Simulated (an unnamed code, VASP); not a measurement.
# Cross-check of PdS2 between VASP and the unnamed code

Aim: how closely do two programs agree when they are given the same cell, functional and k mesh? The cell is taken from a series of runs on this material, whose earlier steps may have relaxed, scaled, displaced or heated it; both programs get it as it stands.

Program: the unnamed code. Level of theory: plane waves, with VASP 6.6.1 beside it; PBEsol. Results are calculated unless marked as measured.

## Step 1: Starting point

The cell holds 6 atoms: 4 S and 2 Pd. Cell: a = 5.359 Å, b = 5.474 Å, c = 25.800 Å, α = 90.0°, β = 90.0°, γ = 90.0°. It derives from PdS2. Vacuum lies along c.

## Step 2: VASP: G0W0 gap, PBEsol

Quasiparticle shifts depend on high empty states and on the cores, so they are the hardest test of two PAW sets.

Lines of VASP's logs that name or quote its potential files are left out.

The run reads the wave functions of an earlier VASP run, which isn't shown here.

File INCAR:

```
SYSTEM = PdS2
PREC = Accurate
ENCUT = 380
ISMEAR = 0
SIGMA = 0.01
LREAL = .FALSE.
GGA = PS
NBANDS = 284
LASPH = .TRUE.
ALGO = EVGW0
NELMGW = 1
ENCUTGW = 28
NOMEGA = 64
PRECFOCK = Fast
NBANDSGW = 38
LWAVE = .FALSE.
LCHARG = .FALSE.
```

File POSCAR:

```
PdS2
1.0
    5.3589725891      0.0000000000      0.0000000000
    0.0000000000      5.4735729387      0.0000000000
    0.0000000000      0.0000000000     25.8000000000
S Pd
4 2
Direct
    0.3960711870      0.8882803099      0.4748556201
    0.1039288130      0.3882803099      0.4748556201
    0.6039288130      0.1117196901      0.5251443799
    0.8960711870      0.6117196901      0.5251443799
    0.5000000000      0.5000000000      0.5000000000
    0.0000000000      0.0000000000      0.5000000000
```

File KPOINTS:

```
Automatic mesh
0
Gamma
2 2 1
0 0 0
```

The projector-augmented-wave data sets are S_GW and Pd_sv_GW (PBE family, release 64).

On the command line:

```console
> export OMP_NUM_THREADS=3
> mpirun -np 1 vasp_std
```

Numbers of over 12 decimals in the logs are rounded to 6 here.

Output:

```text
[banner, memory and clock lines left out]
running    1 mpi-ranks, on    1 nodes
 distrk:  each k-point on    1 cores,    1 groups
 distr:  one band on    1 cores,    1 groups
 Offloading initialized ...    1 GPUs detected
 POSCAR found type information on POSCAR S Pd
 POSCAR found :  2 types and       6 ions
|                                                                             |
|               ----> ADVICE to this user running VASP <----                  |
|                                                                             |
|     You enforced a specific xc type in the INCAR file but a different       |
|     [... a line on the potential file left out ...]
|     I HOPE YOU KNOW WHAT YOU ARE DOING!                                     |
|                                                                             |

|                                                                             |
|           W    W    AA    RRRRR   N    N  II  N    N   GGGG   !!!           |
|           W    W   A  A   R    R  NN   N  II  NN   N  G    G  !!!           |
|           W    W  A    A  R    R  N N  N  II  N N  N  G       !!!           |
|           W WW W  AAAAAA  RRRRR   N  N N  II  N  N N  G  GGG   !            |
|           WW  WW  A    A  R   R   N   NN  II  N   NN  G    G                |
|           W    W  A    A  R    R  N    N  II  N    N   GGGG   !!!           |
|                                                                             |
|     The default for ENCUTGWSOFT is different in this version of VASP.       |
|     please manually set ENCUTGWSOFT =28 in the INCAR file.                  |
|                                                                             |

 LDA part: xc-table for (Slater+PW92), standard interpolation
 found WAVECAR, reading the header
 POSCAR, INCAR and KPOINTS ok, starting setup
 FFT: planning ... GRIDC
 FFT: planning ... GRID_SOFT
 FFT: planning ... GRID
 reading WAVECAR
 the WAVECAR file was read successfully
 initial charge from wavefunction

 The Fermi energy was updated, please check that it is located mid-gap
 values below the HOMO (VB) or above the LUMO (CB) will cause erroneous energies
 E-fermi :  -3.3374

 calculate exact exchange contribution
 the WAVEDER file was read successfully
|                                                                             |
|           W    W    AA    RRRRR   N    N  II  N    N   GGGG   !!!           |
|           W    W   A  A   R    R  NN   N  II  NN   N  G    G  !!!           |
|           W    W  A    A  R    R  N N  N  II  N N  N  G       !!!           |
|           W WW W  AAAAAA  RRRRR   N  N N  II  N  N N  G  GGG   !            |
|           WW  WW  A    A  R   R   N   NN  II  N   NN  G    G                |
|           W    W  A    A  R    R  N    N  II  N    N   GGGG   !!!           |
|                                                                             |
|     Automatic setting of frequency mesh for GW failed. Frequency mesh       |
|     properly not suitable for determining QP energies. Consider             |
|     increasing number of kpoints.                                           |
|                                                                             |

energies w=
    0.000    0.000    0.874    0.000    1.746    0.000    2.615    0.000
    3.478    0.000    4.335    0.000    5.185    0.000    6.025    0.000
    6.856    0.000    7.678    0.000    8.488    0.000    9.288    0.000
   10.078    0.000   10.857    0.000   11.627    0.000   12.388    0.000
   13.141    0.000   13.886    0.000   14.625    0.000   15.358    0.000
   16.088    0.000   16.814    0.000   17.538    0.000   18.263    0.000
   18.988    0.000   19.716    0.000   20.448    0.000   21.187    0.000
   21.933    0.000   22.688    0.000   23.455    0.000   24.236    0.000
   25.034    0.000   25.849    0.000   26.687    0.000   27.549    0.000
   28.439    0.000   29.361    0.000   30.319    0.000   31.317    0.000
   32.361    0.000   33.457    0.000   34.612    0.000   35.834    0.000
   37.131    0.000   38.514    0.000   39.996    0.000   41.590    0.000
   43.315    0.000   45.189    0.000   47.239    0.000   49.494    0.000
   51.990    0.000   54.773    0.000   57.900    0.000   61.442    0.000
   65.494    0.000   70.177    0.000   75.654    0.000   82.150    0.000
   89.977    0.000   99.590    0.000  111.675    0.000  127.312    0.000
 responsefunction array rank=     267
 LDA part: xc-table for (Slater+PW92), standard interpolation

 allocating  64 responsefunctions rank=   267
 shmem allocating  64 responsefunctions rank=   267
 response function shared by NCSHMEM nodes    1
 Doing            64  frequencies on each core in blocks of            64
NQ=   1    0.0000    0.0000    0.0000,
|.........|.........|.........|.........|.........|.........|.........|.........
 performed        147000 updates of chi_q(r,r)
 total number of BLAS operations         84.00 Gflops
NQ=   2    0.5000    0.0000    0.0000,
|.........|.........|.........|.........|.........|.........|.........|.........
 performed        294000 updates of chi_q(r,r)
 total number of BLAS operations        161.23 Gflops
NQ=   3    0.0000    0.5000    0.0000,
|.........|.........|.........|.........|.........|.........|.........|.........
 performed        441000 updates of chi_q(r,r)
 total number of BLAS operations        238.46 Gflops
NQ=   4    0.5000    0.5000    0.0000,
|.........|.........|.........|.........|.........|.........|.........|.........
 performed        588000 updates of chi_q(r,r)
 total number of BLAS operations        315.68 Gflops
 resolving degeneracies of screened two electron integrals

 calculate QP shifts <psi_nk| G(iteration)W_0 |psi_nk>: iteration 1
 entering main loop
```

Hardware: 1 × NVIDIA H100 80GB HBM3 (shared with other runs) with 1 MPI rank × 3 threads of AMD EPYC 7R13 (Zen 3), shared host.

OUTCAR, selected parts (step 2):

```text
ion  position               nearest neighbor table
   1  0.396  0.888  0.475-   3 2.10   5 2.29   6 2.30
   2  0.104  0.388  0.475-   4 2.10   6 2.29   5 2.30
   3  0.604  0.112  0.525-   1 2.10   5 2.29   6 2.30
   4  0.896  0.612  0.525-   2 2.10   6 2.29   5 2.30
   5  0.500  0.500  0.500-   1 2.29   3 2.29   2 2.30   4 2.30
   6  0.000  0.000  0.500-   2 2.29   4 2.29   3 2.30   1 2.30

  LATTYP: Found a simple orthorhombic cell.
 ALAT       =     5.3589725891
 B/A-ratio  =     1.0213847613
 C/A-ratio  =     4.8143556570

 Subroutine GETGRP returns: Found  4 space group operations
 (whereof  2 operations were pure point group operations)

The static configuration has the point symmetry S_2 .
 The point group associated with its full space group is C_2h.

 Found      4 irreducible k-points:

   k-points           NKPTS =      4   k-points in BZ     NKDIM =      4   number of bands    NBANDS=    284

   dimension x,y,z NGX =    36 NGY =   36 NGZ =  168
   dimension x,y,z NGXF=    72 NGYF=   72 NGZF=  336

   ENCUT  =  380.0 eV  27.93 Ry    5.28 a.u.   8.52  8.70 41.01*2*pi/ulx,y,z

   NELECT =      60.0000    total number of electrons

  energy-cutoff  :      380.00
  volume of cell :      756.78
      direct lattice vectors                 reciprocal lattice vectors
     5.358972589  0.000000000  0.000000000     0.186602932  0.000000000  0.000000000
     0.000000000  5.473572939  0.000000000     0.000000000  0.182696022  0.000000000
     0.000000000  0.000000000 25.800000000     0.000000000  0.000000000  0.038759690

 k-points in reciprocal lattice and weights: Automatic mesh
   0.00000000  0.00000000  0.00000000       0.250
   0.50000000  0.00000000  0.00000000       0.250
   0.00000000  0.50000000  0.00000000       0.250
   0.50000000  0.50000000  0.00000000       0.250

 E-fermi :  -3.3374

 QP shifts <psi_nk| G(iteration)W_0 |psi_nk>: iteration 1
 for sc-GW calculations column KS-energies equals QP-energies in previous step
 and V_xc(KS)=  KS-energies - (<T + V_ion + V_H > + <T+V_H+V_ion>^1  + <V_x>^1)
 k-point   1 :       0.0000    0.0000    0.0000
  band No.  KS-energies  QP-energies   sigma(KS)   V_xc(KS)     V^pw_x(r,r')   Z            occupation Imag(sigma)
    ...
     27      -5.6128      -6.5146     -21.2394     -20.0685     -25.0616       0.7702       2.0000       0.3944
     28      -4.9437      -5.6934     -20.3019     -19.3467     -23.4058       0.7849       2.0000       0.3013
     29      -4.8985      -5.7142     -20.2146     -19.1692     -23.4882       0.7803       2.0000       0.3181
     30      -4.0175      -4.7361     -17.9739     -17.0702     -20.5538       0.7952       2.0000       0.2477
     31      -1.8302       0.1550     -16.0806     -18.4896     -14.9093       0.8241       0.0000      -0.1353
     32      -1.6052       0.4995     -10.0097     -12.5506      -7.4805       0.8284       0.0000      -0.2301
     33      -1.3553       0.6191      -9.8558     -12.2248      -7.4281       0.8334       0.0000      -0.2222
     34      -0.6742       1.4149     -14.5413     -17.0462     -12.8608       0.8340       0.0000      -0.2139
    ...

 k-point   2 :       0.5000    0.0000    0.0000
  band No.  KS-energies  QP-energies   sigma(KS)   V_xc(KS)     V^pw_x(r,r')   Z            occupation Imag(sigma)
    ...
     27      -5.5472      -6.4268     -20.8264     -19.6845     -24.5927       0.7703       2.0000       0.4023
     28      -5.5472      -6.4268     -20.8264     -19.6845     -24.5927       0.7703       2.0000       0.4023
     29      -4.1862      -4.8548     -17.3369     -16.5020     -19.7182       0.8008       2.0000       0.2216
     30      -4.1862      -4.8548     -17.3369     -16.5020     -19.7182       0.8008       2.0000       0.2216
     31      -2.3017      -0.2466     -13.6363     -16.1136     -12.0522       0.8296       0.0000      -0.1431
     32      -2.3017      -0.2466     -13.6363     -16.1136     -12.0522       0.8296       0.0000      -0.1431
     33      -0.8722       1.2994     -12.4152     -15.0333     -10.0862       0.8295       0.0000      -0.2486
     34      -0.8722       1.2994     -12.4152     -15.0333     -10.0862       0.8295       0.0000      -0.2486
    ...

 k-point   3 :       0.0000    0.5000    0.0000
  band No.  KS-energies  QP-energies   sigma(KS)   V_xc(KS)     V^pw_x(r,r')   Z            occupation Imag(sigma)
    ...
     27      -5.3600      -6.2083     -20.2791     -19.1866     -23.7959       0.7765       2.0000       0.3698
     28      -5.3600      -6.2083     -20.2791     -19.1866     -23.7959       0.7765       2.0000       0.3698
     29      -4.3043      -4.9747     -16.7298     -15.8942     -19.0279       0.8023       2.0000       0.2203
     30      -4.3043      -4.9747     -16.7298     -15.8942     -19.0279       0.8023       2.0000       0.2203
     31      -2.1164      -0.0141     -14.4841     -17.0221     -12.9446       0.8284       0.0000      -0.1511
     32      -2.1164      -0.0141     -14.4841     -17.0221     -12.9446       0.8284       0.0000      -0.1511
     33      -1.3828       0.6038     -10.7706     -13.1568      -8.4638       0.8326       0.0000      -0.2127
     34      -1.3828       0.6038     -10.7706     -13.1568      -8.4638       0.8326       0.0000      -0.2127
    ...

 k-point   4 :       0.5000    0.5000    0.0000
  band No.  KS-energies  QP-energies   sigma(KS)   V_xc(KS)     V^pw_x(r,r')   Z            occupation Imag(sigma)
    ...
     27      -5.4139      -6.3040     -21.0659     -19.9141     -24.8404       0.7728       2.0000       0.3905
     28      -5.4139      -6.3040     -21.0659     -19.9141     -24.8404       0.7728       2.0000       0.3905
     29      -4.9238      -5.6341     -13.9483     -13.0675     -15.9354       0.8063       2.0000       0.2356
     30      -4.9238      -5.6341     -13.9483     -13.0675     -15.9354       0.8063       2.0000       0.2356
     31      -2.6573      -0.4349     -16.6315     -19.3270     -15.4097       0.8245       0.0000      -0.1177
     32      -2.6573      -0.4349     -16.6315     -19.3270     -15.4097       0.8245       0.0000      -0.1177
     33      -0.5210       1.6037     -11.4185     -13.9845      -8.8820       0.8280       0.0000      -0.2963
     34      -0.5210       1.6037     -11.4185     -13.9845      -8.8820       0.8280       0.0000      -0.2963
    ...
```

## A fault in the set-up: too few frequencies

The log of VASP's run of step 2 holds a warning that should have been acted on:

```text
 -----------------------------------------------------------------------------
|                                                                             |
|           W    W    AA    RRRRR   N    N  II  N    N   GGGG   !!!           |
|           W    W   A  A   R    R  NN   N  II  NN   N  G    G  !!!           |
|           W    W  A    A  R    R  N N  N  II  N N  N  G       !!!           |
|           W WW W  AAAAAA  RRRRR   N  N N  II  N  N N  G  GGG   !            |
|           WW  WW  A    A  R   R   N   NN  II  N   NN  G    G                |
|           W    W  A    A  R    R  N    N  II  N    N   GGGG   !!!           |
|                                                                             |
|     Automatic setting of frequency mesh for GW failed. Frequency mesh       |
|     properly not suitable for determining QP energies. Consider             |
|     increasing number of kpoints.                                           |
|                                                                             |
 -----------------------------------------------------------------------------
```

NOMEGA = 64 has to cover frequencies up to 127 eV, and near 10 eV its points are 0.79 eV apart. Its first step, 0.87 eV, is too large beside a starting gap of 1.36 eV. The warning suggests more k points, but the grid itself can be refined on the same mesh. A coarse grid also brings a wide broadening, because the default CSHIFT goes as OMEGAMAX/NOMEGA, and that shifts the quasiparticle levels.

The cure is more frequencies, with the end of the grid's dense part (OMEGAMAX) set by hand. CSHIFT is fixed as well, or the broadening would change with every grid. After a fresh ground state and empty bands, the GW step runs with these changes:

```diff
-NOMEGA = 64
+NOMEGA = 384
+KPAR = 4
+MAXMEM = 1400
+OMEGAMAX = 30
+CSHIFT = 0.2
```

MAXMEM only caps each rank's memory and KPAR shares the k points among the ranks. Started by `mpirun -np 16 vasp_std`, it gives these band edges in OUTCAR:

```text
 k-point   1 :       0.0000    0.0000    0.0000
  band No.  KS-energies  QP-energies   sigma(KS)   V_xc(KS)     V^pw_x(r,r')   Z            occupation Imag(sigma)
    ...
     30      -4.0175      -4.4423     -17.6078     -17.0702     -20.5538       0.7901       2.0000       0.0378
    ...
 k-point   4 :       0.5000    0.5000    0.0000
  band No.  KS-energies  QP-energies   sigma(KS)   V_xc(KS)     V^pw_x(r,r')   Z            occupation Imag(sigma)
    ...
     31      -2.6573      -0.7440     -16.9290     -19.3270     -15.4097       0.7978       0.0000      -0.0171
```

All runs of the test:

| run | NOMEGA | OMEGAMAX (eV) | CSHIFT (eV) | spacing near 10 eV (eV) | grid warning | gap (eV) |
| --- | --- | --- | --- | --- | --- | --- |
| first run | 64 | default | default | 0.79 | yes | 4.301 |
| the same again | 64 | default | default | 0.79 | yes | 4.301 |
| test | 192 | 30 | 0.4 | 0.28 | no | 3.761 |
| test | 192 | 30 | 0.2 | 0.28 | no | 3.691 |
| rerun | 384 | 30 | 0.2 | 0.14 | no | 3.698 |
| test | 384 | 30 | 0.1 | 0.14 | no | 3.674 |

Doubling the grid from 192 to 384 points moves the gap by 8 meV, and the warning is gone. Halving the broadening from 0.4 to 0.2 eV moves it by 70 meV, and halving it again by 24 meV. That leaves about 0.06 eV of doubt from the frequency integration. Differences are taken before rounding. The first run was on 1 × NVIDIA H100 80GB HBM3 (shared with other runs) with 1 MPI rank × 3 threads of AMD EPYC 7R13 (Zen 3), shared host. The new runs used another build of VASP 6.6.1, on 16 MPI ranks of AMD EPYC (Zen 3) in a virtual machine, shared host.

The quasiparticle gap on this mesh is 3.70 eV, not 4.30 eV: the first grid put it 0.60 eV (16 %) too high. The smallest direct gap goes from 4.61 to 3.99 eV. Any other number that rests on VASP's first quasiparticle levels is still that of the coarse grid. The reruns keep the bands, response cutoff and k mesh of the first, so they say nothing about convergence in those.

(Part 1 of 2 ends here.)

[Lines on the potential files, build, host, timing and source positions are cut from VASP's logs without a mark.]

[Logs are printed without paths, hosts, clocks, repeated set-up lines and the standing remarks that a program may print on its own settings, such as how far it seeks lower states.]

[Hosts, paths, dates, database ids (printed as entryN), source tags and the programs' standing remarks are cut or masked in the printed files.]

[VASP runs that did not converge can be left out without a line of their own.]
